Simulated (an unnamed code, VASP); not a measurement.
**Te2Mo in two plane-wave programs**

Wanted: the spread between two codes on one cell, functional and k mesh. The cell is taken from a series of runs on this material, whose earlier steps may have relaxed, scaled, displaced or heated it; both programs get it as it stands.

Main program and level: unnamed code; plane waves, with VASP 6.6.1 beside it; PBEsol.

## 1. Starting point

The cell holds 3 atoms: 1 Mo and 2 Te. Cell: a = 3.327 Å, b = 3.404 Å, c = 30.424 Å, α = 90.0°, β = 90.0°, γ = 119.3°. Vacuum lies along c.

As a file:

```cif
data_structure
_symmetry_space_group_name_H-M 'P 1'
_symmetry_Int_Tables_number 1
_cell_length_a 3.3267
_cell_length_b 3.4042
_cell_length_c 30.4240
_cell_angle_alpha 90.000
_cell_angle_beta 90.000
_cell_angle_gamma 119.250
_cell_volume 300.61
loop_
_atom_site_label
_atom_site_type_symbol
_atom_site_fract_x
_atom_site_fract_y
_atom_site_fract_z
_atom_site_occupancy
Mo1 Mo 0.00000 0.00000 0.32869 1
Te2 Te 0.33013 0.66026 0.39074 1
Te3 Te 0.66987 0.33974 0.26663 1
```

## 2. VASP: zone-centre phonons, PBEsol

Second derivatives magnify differences that forces hide, and they need a tight electronic threshold.

Lines of VASP's logs that name or quote its potential files are left out.

Contents of INCAR:

```
SYSTEM = Te2Mo
PREC = Accurate
ENCUT = 500
EDIFF = 1E-08
NELM = 120
ISMEAR = 1
SIGMA = 0.2
LREAL = .FALSE.
ALGO = Normal
GGA = PS
NBANDS = 19
LASPH = .TRUE.
LORBIT = 11
LWAVE = .FALSE.
LCHARG = .FALSE.
ISIF = 2
LDIPOL = .TRUE.
IDIPOL = 3
DIPOL = 0.5 0.5 0.329
LVHAR = .TRUE.
IBRION = 8
GGA_COMPAT = .FALSE.
NELMDL = -8
KPAR = 2
```

Contents of POSCAR:

```
Te2Mo
1.0
    3.3267147422      0.0000000000      0.0000000000
   -1.6633573711      2.9701231731      0.0000000000
    0.0000000000      0.0000000000     30.4240000000
Mo Te
1 2
Direct
    0.0000000000      0.0000000000      0.3286878780
    0.3301315192      0.6602630384      0.3907427736
    0.6698684808      0.3397369616      0.2666329824
```

Contents of KPOINTS:

```
Automatic mesh
0
Gamma
15 15 1
0 0 0
```

PAW data sets: Mo_sv and Te (PBE family, release 64).

On the command line:

```bash
$ mpirun -np 2 vasp_std
```

Numbers of over 12 decimals in the logs are rounded to 6 here.

Log:

```text
[banner, memory and clock lines left out]
running    2 mpi-ranks, on    1 nodes
 distrk:  each k-point on    1 cores,    2 groups
 distr:  one band on    1 cores,    1 groups

 POSCAR found type information on POSCAR MoTe
 POSCAR found :  2 types and       3 ions
|                                                                             |
|               ----> ADVICE to this user running VASP <----                  |
|                                                                             |
|     You enforced a specific xc type in the INCAR file but a different       |
|     [... a line on the potential file left out ...]
|     I HOPE YOU KNOW WHAT YOU ARE DOING!                                     |
|                                                                             |

 LDA part: xc-table for (Slater+PW92), standard interpolation
 POSCAR, INCAR and KPOINTS ok, starting setup
 FFT: planning ... GRIDC
 FFT: planning ... GRID_SOFT
 FFT: planning ... GRID
 WAVECAR not read
 entering main loop
       N       E                     dE             d eps       ncg     rms          rms(c)
DAV:   1     0.130905711446E+03    0.13091E+03   -0.12057E+04  3456   0.972E+02
DAV:   2    -0.965207216974E+01   -0.14056E+03   -0.13780E+03  3472   0.196E+02
DAV:   3    -0.196082822726E+02   -0.99562E+01   -0.98171E+01  3402   0.464E+01
DAV:   4    -0.198198385910E+02   -0.21156E+00   -0.21090E+00  3671   0.683E+00
DAV:   5    -0.198220555845E+02   -0.22170E-02   -0.22167E-02  3326   0.770E-01
DAV:   6    -0.198221180900E+02   -0.62506E-04   -0.62505E-04  3696   0.104E-01
DAV:   7    -0.198221190032E+02   -0.91319E-06   -0.91315E-06  3351   0.121E-02
DAV:   8    -0.198221190306E+02   -0.27359E-07   -0.27038E-07  3728   0.159E-03    0.170E+01
DAV:   9    -0.193170223868E+02    0.50510E+00   -0.33139E+00  2575   0.110E+01    0.629E+00
DAV:  10    -0.193690270527E+02   -0.52005E-01   -0.43953E+00  2612   0.914E+00    0.432E+00
DAV:  11    -0.190803208402E+02    0.28871E+00   -0.16668E+00  2562   0.619E+00    0.157E+00
DAV:  12    -0.190865211406E+02   -0.62003E-02   -0.95224E-02  2939   0.161E+00    0.102E+00
DAV:  13    -0.190778337692E+02    0.86874E-02   -0.61034E-02  2681   0.143E+00    0.212E-01
DAV:  14    -0.190776598818E+02    0.17389E-03   -0.24373E-03  2804   0.308E-01    0.120E-01
[...]
DAV:  25    -0.190783950969E+02   -0.31212E-05   -0.39633E-08  2626   0.591E-04    0.768E-04
DAV:  26    -0.190783964034E+02   -0.13065E-05   -0.15151E-08  2612   0.420E-04    0.690E-04
DAV:  27    -0.190783976796E+02   -0.12762E-05   -0.32410E-08  2317   0.892E-04    0.541E-04
DAV:  28    -0.190783979692E+02   -0.28965E-06   -0.17001E-09  2254   0.198E-04    0.266E-04
DAV:  29    -0.190783981236E+02   -0.15435E-06   -0.19400E-09  2137   0.241E-04    0.499E-05
DAV:  30    -0.190783981527E+02   -0.29148E-07    0.59000E-10  1941   0.826E-05    0.561E-05
DAV:  31    -0.190783981680E+02   -0.15280E-07    0.83404E-10  1766   0.338E-05    0.185E-05
DAV:  32    -0.190783981715E+02   -0.34806E-08    0.90514E-10  1653   0.174E-05
   1 F= -.19078398E+02 E0= -.19080687E+02  d E =0.686683E-02
 Linear response reoptimize wavefunctions to high precision
DAV:   1    -0.190783981730E+02   -0.15093E-08    0.91890E-10  1922   0.857E-06
DAV:   2    -0.190783981730E+02    0.72760E-11    0.92738E-10  1577   0.312E-06
 Linear response DOF=           6
 Linear response progress:
  Degree of freedom:   1/  6
       N       E                     dE             d eps       ncg     rms          rms(c)
RMM:   1    -0.771020794087E+00   -0.77102E+00    0.42446E+00  2619   0.211E+01
RMM:   2    -0.570245127274E+00    0.20078E+00   -0.30867E-01  3696   0.380E+00    0.117E-01
RMM:   3    -0.570787363747E+00   -0.54224E-03   -0.58167E-03  4802   0.514E-01    0.587E-02
RMM:   4    -0.570136312426E+00    0.65105E-03   -0.47900E-04  5380   0.138E-01    0.247E-02
RMM:   5    -0.569935566543E+00    0.20075E-03   -0.73052E-05  5464   0.458E-02    0.461E-03
[...]
RMM:   1    -0.778479388544E+00   -0.77848E+00    0.41460E+00  2582   0.212E+01
RMM:   2    -0.575178952168E+00    0.20330E+00   -0.30777E-01  3701   0.386E+00    0.112E-01
RMM:   3    -0.575868228394E+00   -0.68928E-03   -0.56734E-03  4835   0.512E-01    0.579E-02
[... 3 lines left out ...]
RMM:   7    -0.575146560949E+00   -0.30160E-04   -0.11593E-05  4987   0.792E-03    0.166E-03
RMM:   8    -0.575157225644E+00   -0.10665E-04   -0.13735E-06  5253   0.377E-03    0.987E-04
RMM:   9    -0.575163429069E+00   -0.62034E-05    0.12506E-06  5169   0.190E-03    0.227E-04
RMM:  10    -0.575161574014E+00    0.18551E-05   -0.11745E-06  5308   0.989E-04    0.826E-05
RMM:  11    -0.575162538962E+00   -0.96495E-06    0.36817E-07  5527   0.533E-04    0.354E-05
RMM:  12    -0.575162907028E+00   -0.36807E-06   -0.30415E-07  5729   0.288E-04    0.172E-05
RMM:  13    -0.575163050851E+00   -0.14382E-06   -0.22710E-07  5919   0.156E-04    0.164E-05
RMM:  14    -0.575163636883E+00   -0.58603E-06   -0.17735E-07  5119   0.120E-04    0.124E-05
[...]
RMM:   7    -0.704426958888E+00   -0.82089E-04   -0.55601E-05  4390   0.353E-02    0.141E-02
RMM:   8    -0.704616221250E+00   -0.18926E-03   -0.55244E-05  4638   0.249E-02    0.916E-03
RMM:   9    -0.704637883002E+00   -0.21662E-04   -0.39524E-06  5412   0.772E-03    0.899E-03
RMM:  10    -0.704709012941E+00   -0.71130E-04   -0.30624E-06  4566   0.616E-03    0.499E-03
RMM:  11    -0.704841082739E+00   -0.13207E-03   -0.60463E-06  4318   0.899E-03    0.525E-03
RMM:  12    -0.704878191518E+00   -0.37109E-04   -0.11199E-06  4978   0.449E-03    0.165E-03
RMM:  13    -0.704899851048E+00   -0.21660E-04   -0.21605E-06  4611   0.348E-03    0.153E-03
RMM:  14    -0.704906782573E+00   -0.69315E-05   -0.18721E-06  4974   0.252E-03    0.216E-03
[...]
RMM:  21    -0.704878684986E+00    0.33890E-06   -0.10007E-08  4705   0.497E-05    0.262E-05
RMM:  22    -0.704878810411E+00   -0.12543E-06   -0.62445E-09  4982   0.182E-05    0.108E-05
RMM:  23    -0.704878970401E+00   -0.15999E-06    0.30040E-09  4779   0.164E-05    0.141E-05
RMM:  24    -0.704879192667E+00   -0.22227E-06   -0.77622E-09  4886   0.102E-05    0.452E-06
RMM:  25    -0.704879536907E+00   -0.34424E-06    0.26465E-09  5165   0.103E-05    0.706E-06
RMM:  26    -0.704879629404E+00   -0.92497E-07    0.12532E-08  4557   0.589E-06    0.430E-06
RMM:  27    -0.704879656563E+00   -0.27158E-07    0.13596E-09  4137   0.476E-06    0.109E-06
RMM:  28    -0.704879663106E+00   -0.65435E-08    0.25531E-09  3424   0.378E-06    0.481E-07
 first order change of Fermi-energy   0.11437E+00
 force on displaced ion       1 direction 3 :  -0.000   0.275 -43.945
 Linear response progress:
  Degree of freedom:   4/  6
       N       E                     dE             d eps       ncg     rms          rms(c)
RMM:   1    -0.376646614286E-01   -0.37665E-01   -0.17509E-02 10562   0.900E-01
RMM:   2    -0.343121830589E-01    0.33525E-02   -0.37768E-03  7290   0.290E-01    0.670E-02
RMM:   3    -0.343654293627E-01   -0.53246E-04   -0.25923E-04  7314   0.695E-02    0.375E-02
RMM:   4    -0.343691001879E-01   -0.36708E-05   -0.21246E-05  7613   0.219E-02    0.229E-02
RMM:   5    -0.343759102119E-01   -0.68100E-05   -0.54577E-06  7219   0.146E-02    0.248E-03
RMM:   6    -0.343703666451E-01    0.55436E-05   -0.41843E-07  7816   0.370E-03    0.798E-04
RMM:   7    -0.343679760286E-01    0.23906E-05   -0.96165E-08  7754   0.993E-04    0.555E-04
RMM:   8    -0.343676089197E-01    0.36711E-06    0.50136E-09  7325   0.391E-04    0.421E-04
RMM:   9    -0.343673863075E-01    0.22261E-06   -0.14594E-08  7425   0.202E-04    0.792E-05
RMM:  10    -0.343673766576E-01    0.96499E-08   -0.43795E-09  8219   0.714E-05    0.368E-05
 first order change of Fermi-energy  -0.17707E-03
 force on displaced ion       2 direction 1 :  -5.224   0.001  -0.002
 Linear response progress:
  Degree of freedom:   5/  6
       N       E                     dE             d eps       ncg     rms          rms(c)
RMM:   1    -0.387830884832E-01   -0.38783E-01   -0.15728E-02  6010   0.915E-01
RMM:   2    -0.353297819150E-01    0.34533E-02   -0.39171E-03  4126   0.294E-01    0.685E-02
RMM:   3    -0.353853174519E-01   -0.55536E-04   -0.27632E-04  4121   0.719E-02    0.389E-02
RMM:   4    -0.353906727832E-01   -0.53553E-05   -0.19531E-05  4258   0.235E-02    0.239E-02
RMM:   5    -0.354013796549E-01   -0.10707E-04   -0.12750E-05  3874   0.191E-02    0.108E-02
RMM:   6    -0.353988182958E-01    0.25614E-05   -0.92798E-07  3866   0.112E-02    0.190E-03
RMM:   7    -0.353939136075E-01    0.49047E-05    0.99435E-10  4437   0.326E-03    0.686E-04
RMM:   8    -0.353923974534E-01    0.15162E-05   -0.44150E-08  4466   0.675E-04    0.492E-04
RMM:   9    -0.353922664728E-01    0.13098E-06    0.30871E-11  4294   0.237E-04    0.284E-04
RMM:  10    -0.353921509793E-01    0.11549E-06   -0.37590E-08  4300   0.141E-04    0.524E-05
RMM:  11    -0.353920690022E-01    0.81977E-07   -0.88525E-09  4571   0.440E-05    0.105E-05
RMM:  12    -0.353920696464E-01   -0.64417E-09    0.26329E-09  4394   0.137E-05    0.602E-06
 first order change of Fermi-energy   0.27198E-01
 force on displaced ion       2 direction 2 :  -0.000  -5.043   0.153
 Linear response progress:
  Degree of freedom:   6/  6
       N       E                     dE             d eps       ncg     rms          rms(c)
RMM:   1    -0.134970210392E+00   -0.13497E+00   -0.51885E-02  6326   0.182E+00
RMM:   2    -0.914863482979E-01    0.43484E-01   -0.16883E-02  4253   0.623E-01    0.339E-01
RMM:   3    -0.878406370304E-01    0.36457E-02   -0.31717E-02  4440   0.532E-01    0.275E-01
RMM:   4    -0.827454955367E-01    0.50951E-02   -0.30216E-03  3742   0.213E-01    0.113E-01
RMM:   5    -0.827725800073E-01   -0.27084E-04   -0.26922E-04  3914   0.736E-02    0.772E-02
RMM:   6    -0.829373567121E-01   -0.16478E-03   -0.17014E-04  3842   0.686E-02    0.396E-02
RMM:   7    -0.829534400853E-01   -0.16083E-04   -0.42534E-05  3870   0.372E-02    0.151E-02
RMM:   8    -0.830301509024E-01   -0.76711E-04   -0.82138E-06  4408   0.116E-02    0.474E-03
RMM:   9    -0.830881849534E-01   -0.58034E-04   -0.18258E-06  4114   0.426E-03    0.180E-03
RMM:  10    -0.831089097002E-01   -0.20725E-04   -0.51398E-07  4012   0.236E-03    0.103E-03
RMM:  11    -0.831593662639E-01   -0.50457E-04   -0.13193E-06  4006   0.302E-03    0.940E-04
RMM:  12    -0.831628278137E-01   -0.34615E-05   -0.29453E-07  4269   0.128E-03    0.437E-04
RMM:  13    -0.831686155813E-01   -0.57878E-05   -0.30381E-07  4229   0.116E-03    0.209E-04
RMM:  14    -0.831695112134E-01   -0.89563E-06   -0.25194E-07  4694   0.735E-04    0.152E-04
[...]
RMM:  19    -0.831647129490E-01    0.25259E-06   -0.33315E-08  4221   0.502E-05    0.106E-05
RMM:  20    -0.831646786869E-01    0.34262E-07   -0.58040E-09  4236   0.189E-05    0.636E-06
RMM:  21    -0.831647274624E-01   -0.48775E-07   -0.22801E-08  4031   0.126E-05    0.284E-06
RMM:  22    -0.831647856070E-01   -0.58145E-07   -0.17810E-08  3588   0.492E-06    0.273E-06
RMM:  23    -0.831649364809E-01   -0.15087E-06   -0.29040E-08  3922   0.658E-06    0.133E-06
RMM:  24    -0.831650082646E-01   -0.71784E-07   -0.19521E-08  3610   0.408E-06    0.642E-07
RMM:  25    -0.831650386910E-01   -0.30426E-07   -0.30369E-08  3101   0.333E-06    0.363E-07
RMM:  26    -0.831650399691E-01   -0.12782E-08   -0.21775E-08  2825   0.275E-06    0.260E-07
 first order change of Fermi-energy  -0.32342E-01
 force on displaced ion       2 direction 3 :  -0.000   0.154  -4.281
 Linear response finished
```

From OUTCAR (step 2):

```text
ion  position               nearest neighbor table
   1  0.000  0.000  0.329-   3 2.71   3 2.71   2 2.71   2 2.71   3 2.72   2 2.72
   2  0.330  0.660  0.391-   1 2.71   1 2.71   1 2.72
   3  0.670  0.340  0.267-   1 2.71   1 2.71   1 2.72

  LATTYP: Found a base centered orthorhombic cell.
 ALAT       =     3.3267147422
 B/A-ratio  =     1.7856193893
 C/A-ratio  =     9.1453588172

 Subroutine GETGRP returns: Found  4 space group operations
 (whereof  2 operations were pure point group operations)

The static configuration has the point symmetry C_1h.
 The point group associated with its full space group is C_2h.

 Found     64 irreducible k-points:

   k-points           NKPTS =     64   k-points in BZ     NKDIM =     64   number of bands    NBANDS=     19

   dimension x,y,z NGX =    24 NGY =   28 NGZ =  224
   dimension x,y,z NGXF=    48 NGYF=   56 NGZF=  448

   ENCUT  =  500.0 eV  36.75 Ry    6.06 a.u.   6.07  6.21 55.47*2*pi/ulx,y,z

   NELECT =      26.0000    total number of electrons

 k-points in reciprocal lattice and weights: Automatic mesh
   0.00000000  0.00000000  0.00000000       0.004
   0.06666667  0.00000000  0.00000000       0.018
   0.13333333  0.00000000  0.00000000       0.018
   0.20000000  0.00000000  0.00000000       0.018
   0.26666667  0.00000000  0.00000000       0.018
   0.33333333  0.00000000  0.00000000       0.018
   0.40000000  0.00000000  0.00000000       0.018
   0.46666667  0.00000000  0.00000000       0.018
   0.00000000  0.06666667  0.00000000       0.009
[...]
0.00000000  0.46666667  0.00000000       0.009
   0.06666667  0.46666667  0.00000000       0.009

 dipolmoment           0.000000      0.000000      0.000000 electrons x Angstroem

 average (electrostatic) potential at core
       1 -82.7517       2 -95.6458       3 -95.6458

  Total        2.1286361      0.0572788      0.0949531      0.0000000     -0.0008347      0.0000000
  in kB       11.3450305      0.3052798      0.5060734      0.0000000     -0.0044486      0.0000000
  external PRESSURE =       4.0521279 kB  Pullay stress =       0.0000000 kB

  energy-cutoff  :      500.00
  volume of cell :      300.61
      direct lattice vectors                 reciprocal lattice vectors
     3.326714742  0.000000000  0.000000000     0.300596858  0.168343187  0.000000000
    -1.663357371  2.970123173  0.000000000     0.000000000  0.336686374  0.000000000
     0.000000000  0.000000000 30.424000000     0.000000000  0.000000000  0.032868788

 POSITION                                       TOTAL-FORCE (eV/Angst)
 -----------------------------------------------------------------------------------
      0.00000      0.00000     10.00000        -0.000000      0.000000      0.000000
      0.00000      1.96106     11.88796        -0.000000     -0.000156      0.027474
      1.66336      1.00906      8.11204         0.000000      0.000156     -0.027474
 -----------------------------------------------------------------------------------
    total drift:                                0.000001      0.000000      0.000067

 Eigenvectors and eigenvalues of the dynamical matrix
 ----------------------------------------------------

   1 f  =   10.871753 THz    68.309239 2PiTHz  362.642648 cm-1    44.961938 meV
             X         Y         Z           dx          dy          dz
      0.000000  0.000000 10.000000     0.000000   -0.008868    0.976050
      0.000000  1.961063 11.887958     0.000000    0.003926   -0.153652
      1.663357  1.009061  8.112042    -0.000000    0.003926   -0.153652

   2 f  =    5.576736 THz    35.039667 2PiTHz  186.019898 cm-1    23.063518 meV
             X         Y         Z           dx          dy          dz
      0.000000  0.000000 10.000000    -0.852417   -0.000000   -0.000000
      0.000000  1.961063 11.887958     0.369719    0.000000    0.000000
      1.663357  1.009061  8.112042     0.369719    0.000000   -0.000000

   3 f  =    5.431250 THz    34.125552 2PiTHz  181.167009 cm-1    22.461836 meV
             X         Y         Z           dx          dy          dz
      0.000000  0.000000 10.000000    -0.000000    0.852543    0.011860
      0.000000  1.961063 11.887958     0.000000   -0.369462    0.003629
      1.663357  1.009061  8.112042     0.000000   -0.369462    0.003629

   4 f  =    4.911814 THz    30.861835 2PiTHz  163.840466 cm-1    20.313620 meV
             X         Y         Z           dx          dy          dz
      0.000000  0.000000 10.000000     0.000000    0.000000   -0.000000
      0.000000  1.961063 11.887958    -0.000000   -0.016977    0.706903
      1.663357  1.009061  8.112042     0.000000    0.016977   -0.706903

   5 f  =    3.392322 THz    21.314589 2PiTHz  113.155687 cm-1    14.029511 meV
             X         Y         Z           dx          dy          dz
      0.000000  0.000000 10.000000     0.000000   -0.000000   -0.000000
      0.000000  1.961063 11.887958    -0.707107    0.000000    0.000000
      1.663357  1.009061  8.112042     0.707107   -0.000000    0.000000

   6 f  =    3.354581 THz    21.077457 2PiTHz  111.896793 cm-1    13.873428 meV
             X         Y         Z           dx          dy          dz
      0.000000  0.000000 10.000000     0.000000   -0.000000    0.000000
      0.000000  1.961063 11.887958     0.000000    0.706903    0.016977
      1.663357  1.009061  8.112042    -0.000000   -0.706903   -0.016977

   7 f/i=    0.001004 THz     0.006307 2PiTHz    0.033481 cm-1     0.004151 meV
             X         Y         Z           dx          dy          dz
      0.000000  0.000000 10.000000     0.522862   -0.000000    0.000000
      0.000000  1.961063 11.887958     0.602750   -0.000000    0.000000
      1.663357  1.009061  8.112042     0.602750   -0.000000    0.000000

   8 f/i=    0.001046 THz     0.006571 2PiTHz    0.034884 cm-1     0.004325 meV
             X         Y         Z           dx          dy          dz
      0.000000  0.000000 10.000000    -0.000000   -0.522545    0.000161
      0.000000  1.961063 11.887958    -0.000000   -0.602888    0.000186
      1.663357  1.009061  8.112042    -0.000000   -0.602888    0.000186

   9 f/i=    3.736121 THz    23.474738 2PiTHz  124.623567 cm-1    15.451346 meV
             X         Y         Z           dx          dy          dz
      0.000000  0.000000 10.000000     0.000000    0.006316   -0.217225
      0.000000  1.961063 11.887958     0.000000   -0.002979   -0.690201
      1.663357  1.009061  8.112042     0.000000   -0.002979   -0.690201

 ELASTIC MODULI CONTR FROM IONIC RELAXATION (kBar)
 Direction    XX          YY          ZZ          XY          YZ          ZX
 --------------------------------------------------------------------------------
 XX        -126.5521    -66.1023   -225.1428      0.0000     73.0084     -0.0000
 YY         -66.1023    -95.9406   -191.1757      0.0000    -65.2176     -0.0000
 ZZ        -225.1428   -191.1757   -488.6890      0.0000      6.0642     -0.0000
 XY           0.0000      0.0000      0.0000    -23.2596      0.0000     65.8950
 YZ          73.0084    -65.2176      6.0642      0.0000   -216.0503     -0.0000
 ZX          -0.0000     -0.0000     -0.0000     65.8950     -0.0000   -186.6819
 --------------------------------------------------------------------------------

 vacuum level on the upper side and lower side of the slab         3.184         3.184
```

This run has no spin polarisation, so a moment on Mo, if there is one, isn't seen. Energies printed during the response cycles are not total energies of the cell. The PAW data sets were made with PBE, which is usual practice but a small mismatch for other functionals.

## Correction: the dipole correction in a response run

The input of VASP's phonon run in step 2 combines linear response (IBRION = 8) with the dipole correction (LDIPOL). VASP doesn't warn of that, but in this version the combination can spoil the modes that move atoms along the normal. The modes show it: a free slab can be moved in any direction at no cost, so three of them must be zero, yet only two lie within 10 cm⁻¹ of zero.

The rerun leaves the dipole correction out. Changes to INCAR:

```diff
-LDIPOL = .TRUE.
-IDIPOL = 3
-DIPOL = 0.5 0.5 0.329
-LVHAR = .TRUE.
-KPAR = 2
+KPAR = 8
```

KPAR shares the k points among the ranks. The runs side by side:

| run | LDIPOL |
| --- | --- |
| first run | on |
| rerun | off |
| finite displacements | on |

The modes in cm⁻¹, with imaginary ones negative and each column sorted, so that a row need not be the same vibration throughout:

| no. | first run | rerun | finite displacements |
| --- | --- | --- | --- |
| 1 | -124.6 | -0.1 | 0.0 |
| 2 | 0.0 | 0.0 | 0.0 |
| 3 | 0.0 | 0.0 | 0.0 |
| 4 | 111.9 | 111.9 | 111.9 |
| 5 | 113.2 | 113.2 | 113.1 |
| 6 | 163.8 | 163.8 | 163.7 |
| 7 | 181.2 | 181.1 | 181.1 |
| 8 | 186.0 | 186.0 | 186.0 |
| 9 | 362.6 | 249.4 | 247.4 |

Finite displacements (IBRION = 6) are an independent check, and do work with the dipole correction. Row by row, the rerun and that check differ by at most 2.1 cm⁻¹. Differences are taken before rounding. The first run was on 2 MPI ranks of Intel Xeon 6975P-C (Granite Rapids), shared host. The new runs used another build of VASP 6.6.1, on 8 MPI ranks of AMD EPYC (Zen 3) in a virtual machine, shared host.

Row by row, the first run and the rerun differ most at no. 1 (-124.6 against -0.1 cm⁻¹) and no. 9 (362.6 against 249.4 cm⁻¹). These values supersede the first ones. Other numbers and conclusions above still rest on the first settings, and may be off too.

(Continued in part 2 of 2.)

[Lines on the potential files, build, host, timing and source positions are cut from VASP's logs without a mark.]

[Logs are printed without paths, hosts, clocks, repeated set-up lines and the standing remarks that a program may print on its own settings, such as how far it seeks lower states.]

[Hosts, paths, dates, database ids (printed as entryN), source tags and the programs' standing remarks are cut or masked in the printed files.]

[VASP runs that did not converge can be left out without a line of their own.]
